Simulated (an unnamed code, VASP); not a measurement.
# SiTe2: VASP beside the unnamed code, part 2 of 2

Aim: how closely do two programs agree when they are given the same cell, functional and k mesh? The cell is taken from a series of runs on this material, whose earlier steps may have relaxed, scaled, displaced or heated it; both programs get it as it stands.

VASP 6.6.1 and the unnamed code.

So far: The structure; the unnamed code: zone-centre phonons, PBE.

### 3. VASP: zone-centre phonons, PBE

Level of this step: PBE; plane waves and PAW (Si, Te) (VASP).

The same cell, functional, mesh and smearing now go to VASP, with its own data sets.

Lines of VASP's logs that name or quote its potential files are left out.

Input file INCAR:

```
SYSTEM = SiTe2
PREC = Accurate
ENCUT = 500
EDIFF = 1E-08
NELM = 120
ISMEAR = 1
SIGMA = 0.2
LREAL = .FALSE.
ALGO = Normal
GGA = PE
NBANDS = 14
LORBIT = 11
LWAVE = .FALSE.
LCHARG = .FALSE.
ISIF = 2
LDIPOL = .TRUE.
IDIPOL = 3
DIPOL = 0.5 0.5 0.323
LVHAR = .TRUE.
IBRION = 8
LASPH = .TRUE.
GGA_COMPAT = .FALSE.
NELMDL = -8
KPAR = 2
```

Input file POSCAR:

```
SiTe2
1.0
    3.5780412400      0.0000000000      0.0000000000
   -1.7890206200      3.0676878635      0.0000000000
    0.0000000000      0.0000000000     31.0000000000
Si Te
1 2
Direct
    0.3315030117      0.6630060234      0.3225806452
    0.6675818275      0.3351636550      0.3842439927
    0.6675818275      0.3351636550      0.2609172977
```

Input file KPOINTS:

```
Automatic mesh
0
Gamma
15 15 1
0 0 0
```

Potentials, in the order of the species: Si and Te (PBE family, release 64).

On the command line:

```sh
$ mpirun -np 2 vasp_std
```

Numbers of over 12 decimals in the logs are rounded to 6 here.

The program printed:

```text
[banner, memory and clock lines left out]
running    2 mpi-ranks, on    1 nodes
 distrk:  each k-point on    1 cores,    2 groups
 distr:  one band on    1 cores,    1 groups

 POSCAR found type information on POSCAR SiTe
 POSCAR found :  2 types and       3 ions
 LDA part: xc-table for (Slater+PW92), standard interpolation
 POSCAR, INCAR and KPOINTS ok, starting setup
 FFT: planning ... GRIDC
 FFT: planning ... GRID_SOFT
 FFT: planning ... GRID
 WAVECAR not read
 entering main loop
       N       E                     dE             d eps       ncg     rms          rms(c)
DAV:   1     0.102609140318E+03    0.10261E+03   -0.43330E+03  1792   0.741E+02
DAV:   2    -0.128766444144E+01   -0.10390E+03   -0.95423E+02  3032   0.123E+02
DAV:   3    -0.106597695914E+02   -0.93721E+01   -0.92071E+01  2452   0.462E+01
DAV:   4    -0.109104108463E+02   -0.25064E+00   -0.25014E+00  2344   0.947E+00
DAV:   5    -0.109201758939E+02   -0.97650E-02   -0.97641E-02  2912   0.195E+00
DAV:   6    -0.109202774554E+02   -0.10156E-03   -0.10156E-03  2528   0.175E-01
DAV:   7    -0.109202817652E+02   -0.43098E-05   -0.43097E-05  2914   0.319E-02
DAV:   8    -0.109202818572E+02   -0.92023E-07   -0.92220E-07  2548   0.352E-03    0.874E+00
DAV:   9    -0.108328819284E+02    0.87400E-01   -0.11606E-01  2248   0.250E+00    0.483E+00
DAV:  10    -0.108219865950E+02    0.10895E-01   -0.44474E-02  2466   0.119E+00    0.742E-01
DAV:  11    -0.108215644431E+02    0.42215E-03   -0.29485E-03  2502   0.341E-01    0.279E-01
DAV:  12    -0.108210516103E+02    0.51283E-03   -0.63663E-04  2378   0.144E-01    0.102E-01
DAV:  13    -0.108210149735E+02    0.36637E-04   -0.51210E-05  2534   0.488E-02    0.197E-02
DAV:  14    -0.108210016066E+02    0.13367E-04   -0.71538E-05  2368   0.369E-02    0.271E-02
[...]
DAV:  21    -0.108213280544E+02   -0.67882E-05   -0.20636E-07  2218   0.122E-03    0.275E-04
DAV:  22    -0.108213292573E+02   -0.12028E-05   -0.79057E-09  2256   0.318E-04    0.223E-04
DAV:  23    -0.108213318068E+02   -0.25495E-05   -0.57661E-08  2116   0.595E-04    0.263E-04
DAV:  24    -0.108213323000E+02   -0.49327E-06   -0.24458E-09  1720   0.158E-04    0.189E-04
DAV:  25    -0.108213326909E+02   -0.39084E-06   -0.35582E-09  1620   0.175E-04    0.822E-05
DAV:  26    -0.108213327404E+02   -0.49554E-07    0.37494E-10  1754   0.535E-05    0.634E-05
DAV:  27    -0.108213327694E+02   -0.28976E-07    0.44635E-10  1406   0.366E-05    0.350E-05
DAV:  28    -0.108213327754E+02   -0.59779E-08    0.56893E-10  1568   0.163E-05
   1 F= -.10821333E+02 E0= -.10820436E+02  d E =-.269002E-02
 Linear response reoptimize wavefunctions to high precision
DAV:   1    -0.108213327770E+02   -0.15791E-08    0.57673E-10  1526   0.863E-06
DAV:   2    -0.108213327770E+02   -0.14097E-10    0.57837E-10  1640   0.360E-06
 Linear response DOF=           6
 Linear response progress:
  Degree of freedom:   1/  6
       N       E                     dE             d eps       ncg     rms          rms(c)
RMM:   1    -0.160971823229E-01   -0.16097E-01    0.49478E-03  7286   0.723E-01
RMM:   2    -0.145863431089E-01    0.15108E-02   -0.97669E-04  5034   0.173E-01    0.647E-02
RMM:   3    -0.145857233032E-01    0.61981E-06   -0.44123E-05  5016   0.410E-02    0.368E-02
RMM:   4    -0.146084613271E-01   -0.22738E-04   -0.16668E-05  5159   0.248E-02    0.451E-03
RMM:   5    -0.146009443461E-01    0.75170E-05   -0.93017E-07  5404   0.647E-03    0.172E-03
RMM:   6    -0.145957588985E-01    0.51854E-05   -0.77220E-08  5487   0.158E-03    0.591E-04
RMM:   7    -0.145960441603E-01   -0.28526E-06   -0.81979E-09  5494   0.577E-04    0.132E-04
RMM:   8    -0.145966842996E-01   -0.64014E-06   -0.12352E-09  5598   0.188E-04    0.334E-05
RMM:   9    -0.145965778568E-01    0.10644E-06    0.10631E-09  5643   0.643E-05    0.131E-05
RMM:  10    -0.145965408623E-01    0.36995E-07    0.11689E-09  5822   0.180E-05    0.272E-06
RMM:  11    -0.145965459962E-01   -0.51339E-08   -0.22436E-09  5534   0.858E-06    0.533E-07
 first order change of Fermi-energy   0.25683E-04
 force on displaced ion       1 direction 1 :  -2.071   0.003   0.000
 Linear response progress:
  Degree of freedom:   2/  6
       N       E                     dE             d eps       ncg     rms          rms(c)
RMM:   1    -0.160241816566E-01   -0.16024E-01    0.31053E-03  4119   0.716E-01
RMM:   2    -0.144429058112E-01    0.15813E-02   -0.97421E-04  2850   0.173E-01    0.626E-02
RMM:   3    -0.144389490312E-01    0.39568E-05   -0.43601E-05  2836   0.407E-02    0.357E-02
RMM:   4    -0.144561937180E-01   -0.17245E-04   -0.16323E-05  2939   0.245E-02    0.435E-03
RMM:   5    -0.144480704633E-01    0.81233E-05   -0.92992E-07  3061   0.633E-03    0.167E-03
RMM:   6    -0.144429292863E-01    0.51412E-05   -0.73885E-08  3105   0.157E-03    0.586E-04
RMM:   7    -0.144430954632E-01   -0.16618E-06   -0.58232E-09  3114   0.555E-04    0.134E-04
RMM:   8    -0.144437558971E-01   -0.66043E-06    0.44640E-09  3174   0.192E-04    0.383E-05
RMM:   9    -0.144436965725E-01    0.59325E-07    0.13135E-08  3207   0.607E-05    0.127E-05
RMM:  10    -0.144436214783E-01    0.75094E-07    0.22221E-10  3193   0.220E-05    0.363E-06
RMM:  11    -0.144436339395E-01   -0.12461E-07   -0.16789E-09  3244   0.970E-06    0.183E-06
RMM:  12    -0.144436303166E-01    0.36229E-08    0.68095E-10  3187   0.778E-06    0.132E-06
[...]
RMM:   4    -0.300918330744E-01    0.96523E-02   -0.22498E-03  3395   0.144E-01    0.786E-02
RMM:   5    -0.301411479823E-01   -0.49315E-04   -0.34376E-04  3049   0.685E-02    0.265E-02
RMM:   6    -0.301460329337E-01   -0.48850E-05   -0.95958E-06  3091   0.171E-02    0.147E-02
[... 3 lines left out ...]
RMM:  10    -0.302120554671E-01   -0.81025E-05   -0.53952E-07  3199   0.204E-03    0.523E-04
RMM:  11    -0.302166325795E-01   -0.45771E-05   -0.32345E-07  3296   0.153E-03    0.245E-04
RMM:  12    -0.302193628842E-01   -0.27303E-05   -0.33938E-07  3368   0.136E-03    0.171E-04
RMM:  13    -0.302187850304E-01    0.57785E-06    0.79885E-08  3475   0.547E-04    0.119E-04
RMM:  14    -0.302183901050E-01    0.39493E-06   -0.72554E-09  3421   0.314E-04    0.423E-05
RMM:  15    -0.302176216008E-01    0.76850E-06    0.41270E-08  3437   0.256E-04    0.465E-05
RMM:  16    -0.302171901264E-01    0.43147E-06    0.16401E-08  3466   0.985E-05    0.239E-05
RMM:  17    -0.302169280407E-01    0.26209E-06    0.10400E-08  3351   0.467E-05    0.409E-06
RMM:  18    -0.302168554931E-01    0.72548E-07    0.92466E-09  3337   0.181E-05    0.224E-06
RMM:  19    -0.302168473695E-01    0.81236E-08    0.30583E-09  3092   0.115E-05    0.157E-06
 first order change of Fermi-energy  -0.16920E-01
 force on displaced ion       1 direction 3 :   0.000   0.001   1.658
 Linear response progress:
  Degree of freedom:   4/  6
       N       E                     dE             d eps       ncg     rms          rms(c)
RMM:   1    -0.376379128742E-01   -0.37638E-01    0.26210E-02  7451   0.967E-01
RMM:   2    -0.371483782764E-01    0.48953E-03   -0.16014E-03  5144   0.253E-01    0.442E-02
RMM:   3    -0.371601275257E-01   -0.11749E-04   -0.90012E-05  5103   0.572E-02    0.337E-02
RMM:   4    -0.371545259444E-01    0.56016E-05   -0.81466E-06  5399   0.182E-02    0.197E-02
RMM:   5    -0.371537782157E-01    0.74773E-06   -0.30749E-06  5253   0.111E-02    0.212E-03
RMM:   6    -0.371501100980E-01    0.36681E-05   -0.36174E-08  5656   0.279E-03    0.974E-04
RMM:   7    -0.371486784351E-01    0.14317E-05   -0.14648E-07  5518   0.772E-04    0.652E-04
RMM:   8    -0.371473097815E-01    0.13687E-05    0.34006E-08  5499   0.414E-04    0.184E-04
RMM:   9    -0.371474900197E-01   -0.18024E-06    0.98987E-09  5779   0.128E-04    0.558E-05
RMM:  10    -0.371476070586E-01   -0.11704E-06    0.12952E-08  5882   0.427E-05    0.182E-05
RMM:  11    -0.371476312387E-01   -0.24180E-07    0.21569E-08  5768   0.168E-05    0.238E-06
RMM:  12    -0.371476340315E-01   -0.27927E-08   -0.11335E-10  5865   0.495E-06    0.890E-07
 first order change of Fermi-energy  -0.75406E-04
 force on displaced ion       2 direction 1 :  -1.283  -0.005  -0.000
 Linear response progress:
  Degree of freedom:   5/  6
       N       E                     dE             d eps       ncg     rms          rms(c)
RMM:   1    -0.372910009780E-01   -0.37291E-01    0.25097E-02  4245   0.959E-01
RMM:   2    -0.367817090220E-01    0.50929E-03   -0.15547E-03  2922   0.248E-01    0.432E-02
RMM:   3    -0.367844654625E-01   -0.27564E-05   -0.83483E-05  2878   0.562E-02    0.329E-02
RMM:   4    -0.367742814684E-01    0.10184E-04   -0.66049E-06  3093   0.178E-02    0.196E-02
RMM:   5    -0.367668961787E-01    0.73853E-05   -0.18917E-06  2978   0.112E-02    0.201E-03
RMM:   6    -0.367629159179E-01    0.39803E-05   -0.19076E-07  3211   0.280E-03    0.102E-03
RMM:   7    -0.367614160962E-01    0.14998E-05    0.24778E-07  3129   0.795E-04    0.698E-04
RMM:   8    -0.367596963944E-01    0.17197E-05   -0.72203E-08  3121   0.458E-04    0.174E-04
RMM:   9    -0.367598467502E-01   -0.15036E-06   -0.11467E-08  3283   0.128E-04    0.652E-05
RMM:  10    -0.367599822287E-01   -0.13548E-06   -0.21147E-10  3295   0.456E-05    0.185E-05
RMM:  11    -0.367600042679E-01   -0.22039E-07    0.10020E-08  3257   0.167E-05    0.260E-06
RMM:  12    -0.367600047348E-01   -0.46693E-09   -0.17550E-09  3262   0.597E-06    0.113E-06
 first order change of Fermi-energy   0.11927E-01
 force on displaced ion       2 direction 2 :   0.000  -1.316   0.045
 Linear response progress:
  Degree of freedom:   6/  6
       N       E                     dE             d eps       ncg     rms          rms(c)
RMM:   1    -0.909947883189E-01   -0.90995E-01    0.26201E-01  5193   0.162E+00
RMM:   2    -0.871902337378E-01    0.38046E-02   -0.45007E-03  3094   0.560E-01    0.330E-01
RMM:   3    -0.986629493538E-01   -0.11473E-01   -0.16884E-02  3617   0.380E-01    0.504E-01
[... 15 lines left out ...]
RMM:  19    -0.769774672071E-01    0.13761E-06   -0.29631E-08  3363   0.251E-05    0.678E-06
RMM:  20    -0.769772599167E-01    0.20729E-06   -0.18647E-08  3451   0.238E-05    0.694E-06
RMM:  21    -0.769772586236E-01    0.12931E-08   -0.12855E-08  3207   0.104E-05    0.230E-06
 first order change of Fermi-energy   0.63231E+00
 force on displaced ion       2 direction 3 :   0.000   0.039  -6.535
 Linear response finished
```

OUTCAR, selected parts (step 3):

```text
ion  position               nearest neighbor table
   1  0.332  0.663  0.323-   2 2.80   3 2.80   2 2.80   3 2.80   2 2.81   3 2.81
   2  0.668  0.335  0.384-   1 2.80   1 2.80   1 2.81
   3  0.668  0.335  0.261-   1 2.80   1 2.80   1 2.81

  LATTYP: Found a base centered orthorhombic cell.
 ALAT       =     3.5780412400
 B/A-ratio  =     1.7147302995
 C/A-ratio  =     8.6639582723

 Subroutine GETGRP returns: Found  4 space group operations
 (whereof  2 operations were pure point group operations)

The static configuration has the point symmetry C_1h.
 The point group associated with its full space group is C_2v.

 Found     64 irreducible k-points:

   k-points           NKPTS =     64   k-points in BZ     NKDIM =     64   number of bands    NBANDS=     14

   dimension x,y,z NGX =    28 NGY =   28 NGZ =  240
   dimension x,y,z NGXF=    56 NGYF=   56 NGZF=  480

   ENCUT  =  500.0 eV  36.75 Ry    6.06 a.u.   6.52  6.47 56.52*2*pi/ulx,y,z

   NELECT =      16.0000    total number of electrons

 k-points in reciprocal lattice and weights: Automatic mesh
   0.00000000  0.00000000  0.00000000       0.004
   0.06666667  0.00000000  0.00000000       0.018
   0.13333333 -0.00000000  0.00000000       0.018
   0.20000000 -0.00000000  0.00000000       0.018
   0.26666667 -0.00000000  0.00000000       0.018
   0.33333333  0.00000000  0.00000000       0.018
   0.40000000 -0.00000000  0.00000000       0.018
   0.46666667 -0.00000000  0.00000000       0.018
   0.00000000  0.06666667  0.00000000       0.009
[...]
0.00000000  0.46666667  0.00000000       0.009
   0.06666667  0.46666667  0.00000000       0.009

 dipolmoment           0.000000      0.000000      0.000000 electrons x Angstroem

 average (electrostatic) potential at core
       1 -91.9807       2 -96.6040       3 -96.6040

  Total        0.2861017      0.1732911      0.0176536      0.0000000      0.0000000      0.0000000
  in kB        1.3471402      0.8159594      0.0831237      0.0000000      0.0000000      0.0000000
  external PRESSURE =       0.7487411 kB  Pullay stress =       0.0000000 kB

  energy-cutoff  :      500.00
  volume of cell :      340.27
      direct lattice vectors                 reciprocal lattice vectors
     3.578041240  0.000000000  0.000000000     0.279482525  0.162989203  0.000000000
    -1.789020620  3.067687863  0.000000000     0.000000000  0.325978406  0.000000000
     0.000000000  0.000000000 31.000000000     0.000000000  0.000000000  0.032258065

 POSITION                                       TOTAL-FORCE (eV/Angst)
 -----------------------------------------------------------------------------------
      0.00000      2.03390     10.00000        -0.000000      0.000202      0.000000
      1.78902      1.02818     11.91156         0.000000     -0.000101      0.005993
      1.78902      1.02818      8.08844         0.000000     -0.000101     -0.005993
 -----------------------------------------------------------------------------------
    total drift:                                0.000000      0.000050      0.000005

 Eigenvectors and eigenvalues of the dynamical matrix
 ----------------------------------------------------

   1 f  =    4.901101 THz    30.794526 2PiTHz  163.483134 cm-1    20.269316 meV
             X         Y         Z           dx          dy          dz
      0.000000  2.033896 10.000000    -0.000000    0.000000   -0.447975
      1.789021  1.028177 11.911564     0.000000   -0.004002    0.632173
      1.789021  1.028177  8.088436     0.000000    0.004002    0.632173

   2 f  =    4.473191 THz    28.105891 2PiTHz  149.209605 cm-1    18.499625 meV
             X         Y         Z           dx          dy          dz
      0.000000  2.033896 10.000000     0.949157    0.000000   -0.000000
      1.789021  1.028177 11.911564    -0.222598   -0.000000    0.000000
      1.789021  1.028177  8.088436    -0.222598   -0.000000   -0.000000

   3 f  =    4.437034 THz    27.878709 2PiTHz  148.003536 cm-1    18.350092 meV
             X         Y         Z           dx          dy          dz
      0.000000  2.033896 10.000000     0.000000   -0.948545    0.000000
      1.789021  1.028177 11.911564    -0.000000    0.222312   -0.026618
      1.789021  1.028177  8.088436    -0.000000    0.222312    0.026618

   4 f  =    3.263993 THz    20.508272 2PiTHz  108.875083 cm-1    13.498784 meV
             X         Y         Z           dx          dy          dz
      0.000000  2.033896 10.000000    -0.000000    0.035828    0.000000
      1.789021  1.028177 11.911564     0.000000   -0.008171   -0.706606
      1.789021  1.028177  8.088436    -0.000000   -0.008171    0.706606

   5 f  =    1.758880 THz    11.051367 2PiTHz   58.669912 cm-1     7.274139 meV
             X         Y         Z           dx          dy          dz
      0.000000  2.033896 10.000000     0.000000    0.000000   -0.001573
      1.789021  1.028177 11.911564    -0.000000   -0.707088   -0.005034
      1.789021  1.028177  8.088436     0.000000    0.707088   -0.005034

   6 f  =    1.712218 THz    10.758184 2PiTHz   57.113449 cm-1     7.081162 meV
             X         Y         Z           dx          dy          dz
      0.000000  2.033896 10.000000    -0.000000    0.000000   -0.000000
      1.789021  1.028177 11.911564     0.707107   -0.000000   -0.000000
      1.789021  1.028177  8.088436    -0.707107    0.000000   -0.000000

   7 f/i=    0.000302 THz     0.001899 2PiTHz    0.010084 cm-1     0.001250 meV
             X         Y         Z           dx          dy          dz
      0.000000  2.033896 10.000000     0.314802   -0.000000    0.000000
      1.789021  1.028177 11.911564     0.671156   -0.000000   -0.000000
      1.789021  1.028177  8.088436     0.671156   -0.000000    0.000000

   8 f/i=    0.001538 THz     0.009661 2PiTHz    0.051288 cm-1     0.006359 meV
             X         Y         Z           dx          dy          dz
      0.000000  2.033896 10.000000     0.000000    0.314609   -0.000000
      1.789021  1.028177 11.911564     0.000000    0.671201    0.000215
      1.789021  1.028177  8.088436     0.000000    0.671201   -0.000215

   9 f/i=    4.906882 THz    30.830848 2PiTHz  163.675960 cm-1    20.293224 meV
             X         Y         Z           dx          dy          dz
      0.000000  2.033896 10.000000    -0.000000    0.000000    0.894045
      1.789021  1.028177 11.911564    -0.000000   -0.003250    0.316752
      1.789021  1.028177  8.088436    -0.000000    0.003250    0.316752

 ELASTIC MODULI CONTR FROM IONIC RELAXATION (kBar)
 Direction    XX          YY          ZZ          XY          YZ          ZX
 --------------------------------------------------------------------------------
 XX         -47.2142    -14.6609    -78.0595      0.0000      0.0000      0.0000
 YY         -14.6609    -60.0550    -84.2116      0.0000     -0.0000      0.0000
 ZZ         -78.0595    -84.2116   -193.8590      0.0000      0.0000      0.0000
 XY           0.0000      0.0000      0.0000    -28.1474      0.0000     -0.0000
 YZ           0.0000     -0.0000      0.0000      0.0000     -4.9168      0.0000
 ZX           0.0000      0.0000      0.0000     -0.0000      0.0000    -81.5861
 --------------------------------------------------------------------------------

 vacuum level on the upper side and lower side of the slab         2.697         2.697
```

Energies printed during the response cycles are not total energies of the cell.

### 4. Comparison

Known differences besides the potentials themselves: the unnamed code cuts the interaction across the vacuum, VASP repeats the sheet with a dipole correction (LDIPOL); the data sets hold 36 valence electrons in the unnamed code (on its PAW soft_1 files) and 16 in VASP; the cutoff is 420 eV in the unnamed code and 500 eV in VASP. Total energies have different zeros and are not compared.

The two programs side by side:

| quantity | unnamed code | VASP | difference |
| --- | --- | --- | --- |
| frequency 1 of the sorted lists (cm⁻¹) | 0.0 | -163.7 | +163.7 |

That frequency is where the two lists differ most. Here are all the zone-centre modes by rising frequency (cm⁻¹; imaginary ones negative). Three are rigid translations and should lie at zero:

| program | modes |
| --- | --- |
| unnamed code | 0.0, 0.0, 0.0, 54.2, 55.4, 108.5, 146.7, 148.1, 162.1 |
| VASP | -163.7, -0.1, 0.0, 57.1, 58.7, 108.9, 148.0, 149.2, 163.5 |

Not compared: the zone-centre modes one by one (VASP has an acoustic mode far from zero). Where the cell holds vacuum, a pressure given here is an average over it and none of the material.

### 5. Summary of results

```json
{
  "difference in frequency 1 of the sorted lists (zone-centre phonons, PBE)": "164 cm⁻¹"
}
```

What this shows: The difference in frequency 1 of the sorted lists is 164 cm⁻¹ (zone-centre phonons, PBE). The data sets hold unlike numbers of valence electrons (36 in the unnamed code and 16 in VASP), so part of the differences may come from the potentials. What causes the difference of the zone-centre phonons, PBE pair stays open here. How closely two codes agree says nothing of how well the functional describes the real material.

### Going back: the dipole correction in a response run

The input of VASP's phonon run in step 3 combines linear response (IBRION = 8) with the dipole correction (LDIPOL). VASP doesn't warn of that, but in this version the combination can spoil the modes that move atoms along the normal. The modes show it: a free slab can be moved in any direction at no cost, so three of them must be zero, yet only two lie within 10 cm⁻¹ of zero.

The rerun leaves the dipole correction out. Changes to INCAR:

```diff
-LDIPOL = .TRUE.
-IDIPOL = 3
-DIPOL = 0.5 0.5 0.323
-LVHAR = .TRUE.
-KPAR = 2
+KPAR = 8
```

KPAR shares the k points among the ranks. The runs of the test:

| run | LDIPOL |
| --- | --- |
| first run | on |
| rerun | off |
| finite displacements | on |

The modes in cm⁻¹, with imaginary ones negative and each column sorted, so that a row need not be the same vibration throughout:

| no. | first run | rerun | finite displacements | unnamed code, unchanged |
| --- | --- | --- | --- | --- |
| 1 | -163.7 | -0.1 | 0.0 | 0.0 |
| 2 | -0.1 | 0.0 | 0.0 | 0.0 |
| 3 | 0.0 | 0.0 | 0.0 | 0.0 |
| 4 | 57.1 | 57.1 | 54.4 | 54.2 |
| 5 | 58.7 | 58.7 | 55.5 | 55.4 |
| 6 | 108.9 | 108.9 | 109.1 | 108.5 |
| 7 | 148.0 | 148.0 | 148.1 | 146.7 |
| 8 | 149.2 | 149.2 | 149.4 | 148.1 |
| 9 | 163.5 | 164.0 | 164.0 | 162.1 |

Finite displacements (IBRION = 6) are an independent check, and do work with the dipole correction. Row by row, the rerun and that check differ by at most 3.2 cm⁻¹. The first run was on 2 MPI ranks of AMD EPYC 7R43 (Zen 3), shared host. The new runs used another build of VASP 6.6.1, on 8 MPI ranks of AMD EPYC (Zen 3) in a virtual machine, shared host.

Row by row, the first run and the rerun differ most at no. 1 (-163.7 against -0.1 cm⁻¹). Row by row, the rerun and the unnamed code differ by at most 3.3 cm⁻¹. These values supersede the first ones. Other numbers and conclusions above still rest on the first settings, and may be off too.

[Lines on the potential files, build, host, timing and source positions are cut from VASP's logs without a mark.]

[Logs are printed without paths, hosts, clocks, repeated set-up lines and the standing remarks that a program may print on its own settings, such as how far it seeks lower states.]

[Hosts, paths, dates, database ids (printed as entryN), source tags and the programs' standing remarks are cut or masked in the printed files.]

[VASP runs that did not converge can be left out without a line of their own.]
